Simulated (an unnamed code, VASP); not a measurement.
# GaBAs2 (CuAu-ordered zincblende type (invented)): VASP beside the unnamed code, part 3 of 3

Aim: how closely do two programs agree when they are given the same cell, functional and k mesh? The cell is generated by rule, not measured, and may not be a known phase. The cell is taken from a series of runs on this material, whose earlier steps may have relaxed, scaled, displaced or heated it; both programs get it as it stands.

VASP 6.6.1 and the unnamed code.

So far: The starting structure; VASP: zone-centre phonons, PBE.

## Step 3: unnamed code: zone-centre phonons, PBE

Level of this step: the unnamed code beside VASP: Kohn-Sham DFT, plane waves, PBE (unnamed code).

The unnamed code runs on its PAW soft_1 files.

The same cell, functional and mesh now go to the unnamed code, which takes its cutoff from its data sets.

Contents of input.yaml:

```yaml
crystal:
  lattice:
    - [3.693808353, 0.0, 0.0]
    - [0.0, 3.693808353, 0.0]
    - [0.0, 0.0, 5.415677181]
  atoms:
    - { symbol: B, position: [0.0, 0.0, 0.0] }
    - { symbol: Ga, position: [0.5, 0.5, 0.5] }
    - { symbol: As, position: [0.0, 0.5, 0.2120683572] }
    - { symbol: As, position: [0.5, 0.0, 0.7879316428] }
kpoints:
  mp_grid: { grid: [8, 8, 6] }
hamiltonian:
  xc: pbe
  pseudopotentials: { kind: paw, paw: { folder: soft_1 } }
scf:
  occupations: { method: fixed }
output:
  eigenvalues: true
phonons:
  method: dfpt
  dielectric: true
  rigid_motions: translations
```

Launch:

```
$ dft run input.yaml --threads 4 --pin off --max-ram 9216MiB --backend cpu --events-out ev --progress --plain --runs-dir out
```

Numbers of over 12 decimals in the logs are rounded to 6 here.

The log of the run:

```text
Engine: dft, aarch64-unknown-linux-gnu
Pseudopotentials: kind: paw
Pseudopotential: B, paw, valence charge 3, recommended cutoff 420 eV (normal), soft_1/B.paw
Pseudopotential: Ga, paw, valence charge 13, recommended cutoff 420 eV (normal), soft_1/Ga.paw
Pseudopotential: As, paw, valence charge 15, recommended cutoff 420 eV (normal), soft_1/As.paw
Functional definition: PBE
  parameter kappa = 0.804
  parameter beta = 0.066725
  exchange = pbe_x(kappa = kappa, mu = beta*pi^2/3)
  correlation = pbe_c(beta = beta)
Crystal: 4 atoms, lattice volume = 73.893 Å³
Basis set: ecut = 420 eV, 1443 PW (Γ), exchange–correlation on 50×50×80 points (8 copies of the dense FFT grid, shifted against one another)
Bands: 28, of which v1, the nominal top of the filled ones, is band 23 counted from 1 (22 counted from 0)
Symmetry: 8 space group operations
k-points: 196 of 384 (irreducible under 1 space group operation, time reversal used)
Non-local potential: B, projectors of the file, l = 0: 2, l = 1: 2, l = 2: 1
Non-local potential: Ga, projectors of the file, l = 0: 2, l = 1: 2, l = 2: 3, l = 3: 1
Non-local potential: As, projectors of the file, l = 0: 2, l = 1: 2, l = 2: 3, l = 3: 1
PAW form: soft (Blöchl's): semilocal exchange-correlation on the pseudo side does not see the compensation charge
PAW one-centre angular grid: B, 110 points (default); XC on 64 Gauss nodes
PAW one-centre angular grid: Ga, 590 points (default); XC on 64 Gauss nodes
PAW one-centre angular grid: As, 590 points (default); XC on 64 Gauss nodes
Initial density: superposition of atomic densities (chi_scale 0.1, normalization cell, long waves kept (reshape's long-wave potential 0.03 eV rms))
Initial wavefunctions: pseudopotential atomic-orbital guess
Functional: x = pbe(κ = 0.804, μ = 0.219515), c = pbe(β = 0.066725)
SCF iter   1: F=—  HF=-13651.635912 eV  |F-HF|=—  |Δ(HF+E_count)|=         —  Δρ=4.99e-2  dr2=1.72e0  ethr=3.10e-3  ⟨swp⟩=5.0  Hψ=20099  notcnv=0  defer=544
preconditioner: auto → Resta (q_TF=auto, 2.521 Å⁻¹)  ε∞=3.7  [insulator: Δε(μ)=0.507 eV  Ē_g=13.318 eV  n_scr=20 (ndim 8)  ℏωp=22.0 eV  f_vac=0.000  ε∞_Penn≈3.7]
SCF iter   2: F=—  HF=-13651.309243 eV  |F-HF|=—  |Δ(HF+E_count)|=   3.27e-1  Δρ=2.54e-2  dr2=4.30e-1  ethr=3.10e-3  ⟨swp⟩=2.0  Hψ=7600  notcnv=0  defer=499
SCF iter   3: F=—  HF=-13651.222128 eV  |F-HF|=—  |Δ(HF+E_count)|=   8.71e-2  Δρ=7.44e-3  dr2=4.24e-2  ethr=9.35e-4  ⟨swp⟩=2.0  Hψ=8257  notcnv=0  defer=569
SCF iter   4: F=—  HF=-13651.208701 eV  |F-HF|=—  |Δ(HF+E_count)|=   1.34e-2  Δρ=2.95e-3  dr2=6.45e-3  ethr=9.22e-5  ⟨swp⟩=2.5  Hψ=10240  notcnv=0  defer=585
SCF iter   5: F=—  HF=-13651.209316 eV  |F-HF|=—  |Δ(HF+E_count)|=   6.15e-4  Δρ=1.03e-3  dr2=9.87e-4  ethr=1.40e-5  ⟨swp⟩=2.4  Hψ=8323  notcnv=0  defer=585
SCF iter   6: F=—  HF=-13651.210227 eV  |F-HF|=—  |Δ(HF+E_count)|=   9.11e-4  Δρ=4.26e-4  dr2=1.04e-4  ethr=2.15e-6  ⟨swp⟩=2.3  Hψ=8774  notcnv=0  defer=586
SCF iter   7: F=—  HF=-13651.210346 eV  |F-HF|=—  |Δ(HF+E_count)|=   1.19e-4  Δρ=1.32e-4  dr2=1.14e-5  ethr=2.26e-7  ⟨swp⟩=2.0  Hψ=10105  notcnv=0  defer=545
SCF iter   8: F=—  HF=-13651.210366 eV  |F-HF|=—  |Δ(HF+E_count)|=   2.01e-5  Δρ=5.06e-5  dr2=1.43e-6  ethr=2.47e-8  ⟨swp⟩=2.0  Hψ=9800  notcnv=0  defer=196
SCF iter   9: F=—  HF=-13651.210370 eV  |F-HF|=—  |Δ(HF+E_count)|=   3.49e-6  Δρ=7.22e-6  dr2=3.82e-8  ethr=3.10e-9  ⟨swp⟩=2.0  Hψ=7056  notcnv=0  defer=198
SCF iter  10: F=—  HF=-13651.210370 eV  |F-HF|=—  |Δ(HF+E_count)|=   9.04e-8  Δρ=2.12e-6  dr2=3.86e-9  ethr=8.31e-11  ⟨swp⟩=2.0  Hψ=7840  notcnv=0  defer=198
SCF iter  11: F=—  HF=-13651.210370 eV  |F-HF|=—  |Δ(HF+E_count)|=   6.37e-9  Δρ=4.98e-7  dr2=2.05e-10  ethr=8.40e-12  ⟨swp⟩=2.0  Hψ=6860  notcnv=0  defer=198
SCF iter  12: F=-13651.210370 eV  HF=-13651.210370 eV  |F-HF|=3.82e-11  |Δ(HF+E_count)|=  1.78e-10  Δρ=1.82e-7  dr2=3.48e-11  ethr=1.00e-12  ⟨swp⟩=11.7  Hψ=35004  notcnv=0
SCF 1 converged in 12 iterations: F = -13651.210370 eV  dr2 = 3.48e-11
  greatest PAW one-centre occupation: 0.999 electrons in one spin orbital (limit 2), on the As atom at site 2 (counted from 0), in its partial waves of l = 2
NSCF: frozen V_eff on 39 k-points
DFPT response loops at Γ: preconditioner auto → Resta (q_TF=auto, 2.521 Å⁻¹)  ε∞=11.6 (no band partly filled); β = 1.00, the filter's whole step (`scf.mixing.beta` (0.50) is not read by the response loops at its default; to damp them type it under 1.00, their step now; it binds the ground state too); Broyden in place of MSR1
── the response to a field inside a basis, on 14×14×10 k-points: an SCF that follows is theirs, and a resumed run solves both again ──
Bands: 24, of which v1, the nominal top of the filled ones, is band 23 counted from 1 (22 counted from 0)
k-points: 140
Initial density: handed on by an earlier stage of this run
Initial wavefunctions: pseudopotential atomic-orbital guess (no wavefunctions were taken with the density)
Eigensolver: Dense (140 Hₖ)
SCF iter   1: F=—  HF=-13651.205906 eV  |F-HF|=—  |Δ(HF+E_count)|=         —  Δρ=1.95e-4  dr2=1.54e-5  ethr=1.00e-1
preconditioner: auto → Resta (q_TF=auto, 2.521 Å⁻¹)  ε∞=4.9  [insulator: Δε(μ)=0.671 eV  Ē_g=11.205 eV  n_scr=20 (ndim 8)  ℏωp=22.0 eV  f_vac=0.028  ε∞_Penn≈4.9]
SCF iter   2: F=—  HF=-13651.205908 eV  |F-HF|=—  |Δ(HF+E_count)|=   1.85e-6  Δρ=1.48e-4  dr2=8.54e-6  ethr=3.35e-8
SCF iter   3: F=—  HF=-13651.205909 eV  |F-HF|=—  |Δ(HF+E_count)|=   1.20e-6  Δρ=2.59e-5  dr2=4.61e-7  ethr=1.86e-8
SCF iter   4: F=-13651.205909 eV  HF=-13651.205909 eV  |F-HF|=7.19e-8  |Δ(HF+E_count)|=   7.99e-7  Δρ=9.50e-6  dr2=6.51e-8  ethr=1.00e-9
SCF 1 converged in 4 iterations: F = -13651.205909 eV  dr2 = 6.51e-8
  greatest PAW one-centre occupation: 0.999 electrons in one spin orbital (limit 2), on the As atom at site 3 (counted from 0), in its partial waves of l = 2
DFPT response loops at Γ: preconditioner auto → Resta (q_TF=auto, 2.521 Å⁻¹)  ε∞=9.5 (no band partly filled); β = 1.00, the filter's whole step (`scf.mixing.beta` (0.50) is not read by the response loops at its default; to damp them type it under 1.00, their step now; it binds the ground state too); Broyden in place of MSR1
WARN: field response: inside a basis, on 14×14×10 points, no mesh in reach settles it: take ε∞, Z* and everything formed from them with what they may err, as stated (eps_inf_uncertainty, zstar_uncertainty_e), and compare with field_mesh: kpoints on a denser kpoints.mp_grid
WARN: field response: ε∞ stands inside a basis, on 14×14×10 points; the force constants stand on the 8×8×6 k-mesh, whose period is 8.60 times the interband length at k = (0.0000, 0.0000, 0.0000), direct gap 0.628 eV, under 14: take them and everything formed from them as unconverged, and compare with a denser kpoints.mp_grid
SCF converged after 12 iterations
Free energy (F): -13651.210370 eV
Harris-Foulkes:  -13651.210370 eV  (|F-HF|=3.82e-11)
Internal energy: -13651.210370 eV  (E = F + TS)
E sigma→0 (E₀):  -13651.210370 eV
Fermi energy:    9.150046 eV
--- Per-component energies (eV) ---
  E_band       = -545.346501
  E_kinetic    = 352.289643
  E_local      = -5654.052623  (includes V_loc(G=0)·N_el)
  E_nonlocal   = -870.335261
  E_hartree    = 3251.274821
  E_xc         = -235.862545
  E_vxc        = -240.775360  (∫ρ·V_xc dr)
  E_paw        = -6096.930794  (= ΣΔE_a)
  E_vpaw       = -635.022264  (= ΣTr[D̂ρ^β])
  E_aug_tail   = -0.000210  (compensation charges beyond the density's cutoff)
  E_ewald      = -4397.593400
  E_smearing   = -0.000000  (= −TS)
  E_closure    = -0.000000  (closes the sum)
  Σ components = -13651.210370   (vs F -13651.210370, Δ=0.00e0)
--- Band table (eV; the first three rows and the last of 196) ---
  k-point 0: bands = [... 19 lower, 5.3461, 8.5671, 9.1500, 9.1500, 9.7777, 9.8619, 11.0664, 12.1652, ... 1 higher]
  k-point 1: bands = [... 19 lower, 5.4289, 7.5713, 8.7676, 8.7676, 9.8406, 10.2310, 11.6753, 12.4528, ... 1 higher]
  k-point 2: bands = [... 19 lower, 5.6278, 6.0389, 8.1359, 8.1359, 9.8906, 10.5284, 12.2306, 13.0155, ... 1 higher]
  k-point 195: bands = [... 19 lower, 4.4057, 4.5892, 4.7726, 4.7726, 13.4402, 13.4402, 13.6747, 13.6819, ... 1 higher]
--- Phonons (Γ-DFPT): 7 representative perturbations + reference, on 196 of 384 k-points (Σ response iterations 26) ---
  k mesh reduced under 1 symmetry operation, with k and −k counted as one. Each operation leaves every solved perturbation unchanged. A smaller set is not considered because the run solves the response to a homogeneous field
  ASR residual: 1.437e-4 → 0.000e0 eV/Å²; symmetrization residual: 7.410e-6 eV/Å²
  ASR residual per site (eV/Å²): 1.27e-4 1.44e-4 8.32e-5 8.32e-5
  Γ frequencies (cm⁻¹): 0.00 0.00 0.00 110.70 110.70 251.26 273.47 273.47 284.26 497.22 497.22 590.12
  ε∞ (high-frequency dielectric tensor):
       13.068789     0.000000     0.000000
        0.000000    13.068789     0.000000
        0.000000     0.000000    13.309352
  ε⁰ (static dielectric tensor: ions relaxed, cell fixed):
       14.541419    -0.000000     0.000000
       -0.000000    14.541419    -0.000000
        0.000000    -0.000000    14.059839
  ε⁰ − ε∞ (ionic part):
        1.472630    -0.000000     0.000000
       -0.000000     1.472630    -0.000000
        0.000000    -0.000000     0.750487
  softest optical mode at Γ: 110.70 cm⁻¹; the repairs (sum rule, projections) moved no ω² at Γ by more than (2.33 cm⁻¹)²
  Born effective charges Z* (e; rows j = field, columns β = displacement):
    site 0:
         0.87829    0.00000    0.00000
         0.00000    0.87829    0.00000
        -0.00000    0.00000    0.29968
    site 1:
         1.68942    0.00000    0.00000
         0.00000    1.68942    0.00000
         0.00000    0.00000    2.02287
    site 2:
        -1.00925    0.00000   -0.00000
         0.00000   -1.55846    0.00000
        -0.00000    0.00000   -1.16128
    site 3:
        -1.55846    0.00000   -0.00000
         0.00000   -1.00925    0.00000
        -0.00000    0.00000   -1.16128
  Z* charge neutrality: 3.154e-3 e pre-enforcement
  solved inside a basis spanned on kpoints, on 14×14×10 k-points transformed towards the longest dipole, which do not settle them: ε∞ is read to err by 7.3e-2, Z* by 2.7e-2 e (field_mesh: kpoints solves on kpoints); Z* is corrected for what the basis lacks
  optical modes at Γ without the LO–TO term, one row a degenerate level:
      ω (cm⁻¹)  modes    IR ((D/Å)²/amu)
        110.70      2             0.7758
        251.26      1             0.0000
        273.47      2             1.3208
[...]
optical modes at Γ + LO–TO along q̂ = [1.0000, 0.0000, 0.0000]:
      ω (cm⁻¹)  modes    IR ((D/Å)²/amu)
[...]
optical modes at Γ + LO–TO along q̂ = [0.0000, 1.0000, 0.0000]:
      ω (cm⁻¹)  modes    IR ((D/Å)²/amu)
[...]
503.04      1             2.6652
        590.12      1             0.3585
  optical modes at Γ + LO–TO along q̂ = [0.0000, 0.0000, 1.0000]:
      ω (cm⁻¹)  modes    IR ((D/Å)²/amu)
        110.70      2             0.7758
        251.26      1             0.0000
        273.47      2             1.3208
        291.83      1             2.0057
        497.22      2             5.2079
        590.79      1             0.3705
```

It took 3.5 min on 4 threads of Arm Neoverse V1, shared host; peak memory 2 GiB.

Reading the cycles: dr2 is the Hartree energy of the density residual (eV), the measure of convergence; HF is the Harris–Foulkes estimate of the energy, which meets the free energy F at convergence.

## Step 4: Side by side

Known differences besides the potentials themselves: fixed occupations in the unnamed code, narrow Gaussian smearing in VASP; VASP's response is taken on the typed mesh, the unnamed code refines its own for the field response alone; the data sets hold 46 valence electrons in the unnamed code (on its PAW soft_1 files) and 26 in VASP; the cutoff is 420 eV in the unnamed code and 500 eV in VASP. Total energies have different zeros and are not compared.

Compared:

```tsv
quantity	unnamed code	VASP	difference
ε∞ xx	13.07	15.77	-17.11 %
ε∞ yy	13.07	15.77	-17.11 %
ε∞ zz	13.31	13.36	-0.34 %
Born charge of B1 (mean of the diagonal) (e)	0.69	0.71	-0.03
Born charge of Ga2 (mean of the diagonal) (e)	1.80	1.86	-0.06
Born charge of As3 (mean of the diagonal) (e)	-1.24	-1.29	+0.05
optical mode 1 to 2 (cm⁻¹)	110.7	109.9	+0.73 %
optical mode 3 (cm⁻¹)	251.3	252.1	-0.32 %
optical mode 4 to 5 (cm⁻¹)	273.5	274.1	-0.24 %
optical mode 6 (cm⁻¹)	284.3	285.0	-0.24 %
optical mode 7 to 8 (cm⁻¹)	497.2	502.4	-1.03 %
optical mode 9 (cm⁻¹)	590.1	592.8	-0.46 %
```

Modes are paired by rising frequency, not by their patterns, so a pair may set unlike modes beside each other; they are those without the splitting of longitudinal modes.

## Step 5: Summary of results

```json
{"difference in ε∞ xx (zone-centre phonons, PBE)": "-17 %"}
```

In words: The difference in ε∞ xx is -17 % (zone-centre phonons, PBE), beyond the 5 % picked in this series as the mark of a large difference. The data sets hold unlike numbers of valence electrons (46 in the unnamed code and 26 in VASP), so part of the differences comes from the potentials. What causes the difference of the zone-centre phonons, PBE pair stays open here. How closely two codes agree says nothing of how well the functional describes the real material.

## Going back: too coarse a k mesh for the dielectric tensor

The run discussed here is shown in an earlier part, not in this one.

The dielectric tensor of VASP's phonon run of GaBAs2 at PBE comes from a 8×8×6 mesh. It converges far more slowly with the k mesh than the energy does, because the transitions with the least energy weigh most and often lie in a small part of the zone. VASP doesn't warn of that, so only denser meshes can show it.

The rerun has a denser mesh (without the modes, to save time). Changes to INCAR:

```diff
-IBRION = 8
-KPAR = 2
```

KPOINTS:

```
Automatic mesh
0
Gamma
32 32 24
0 0 0
```

VASP rounds the bands to 24 for these ranks. The runs side by side:

| run | k mesh | ε∞ xx | ε∞ zz | Born charge xx of the first Ga (e) |
| --- | --- | --- | --- | --- |
| first run | 8×8×6 | 15.766 | 13.355 | 1.796 |
| the same again | 8×8×6 | 15.766 | 13.355 | 1.796 |
| test | 12×12×9 | 13.906 | 13.247 | 1.712 |
| test | 16×16×12 | 13.396 | 13.257 | 1.691 |
| test | 24×24×18 | 13.148 | 13.274 | 1.682 |
| rerun | 32×32×24 | 13.108 | 13.278 | 1.681 |

The last step of the series changes these results by at most 0.041 in ε∞ and 0.002 e, which is about how well the rerun is converged in this setting. The first run was on 2 MPI ranks of Intel Xeon Platinum 8259CL at 2.50GHz (Skylake/Cascade Lake), shared host. The new runs used another build of VASP 6.6.1, and the rerun was on 8 MPI ranks of AMD EPYC (Zen 4) in a virtual machine, shared host.

ε∞ xx goes from 15.766 to 13.108 (-16.9 %) and the Born charge xx of the first Ga goes from 1.796 to 1.681 e (-6.4 %). These values supersede the first ones. Other numbers and conclusions above still rest on the first settings, and may be off too.

Beside the unnamed code, whose run is unchanged and keeps its own mesh (differences are the unnamed code less VASP):

| quantity | unnamed code | VASP, first | VASP, rerun | difference, first | difference, rerun |
| --- | --- | --- | --- | --- | --- |
| ε∞ xx | 13.069 | 15.766 | 13.108 | -2.697 | -0.039 |
| ε∞ zz | 13.309 | 13.355 | 13.278 | -0.046 | +0.032 |
| mean Born charge of the first B (e) | 0.685 | 0.713 | 0.667 | -0.027 | +0.018 |
| mean Born charge of the first Ga (e) | 1.801 | 1.864 | 1.794 | -0.064 | +0.006 |
| mean Born charge of the first As (e) | -1.243 | -1.288 | -1.231 | +0.045 | -0.012 |

The rerun lies closer to the unnamed code in every row, so VASP's set-up was at least part of the first difference there.

[Lines on the potential files, build, host, timing and source positions are cut from VASP's logs without a mark.]

[Logs are printed without paths, hosts, clocks, repeated set-up lines and the standing remarks that a program may print on its own settings, such as how far it seeks lower states.]

[Hosts, paths, dates, database ids (printed as entryN), source tags and the programs' standing remarks are cut or masked in the printed files.]
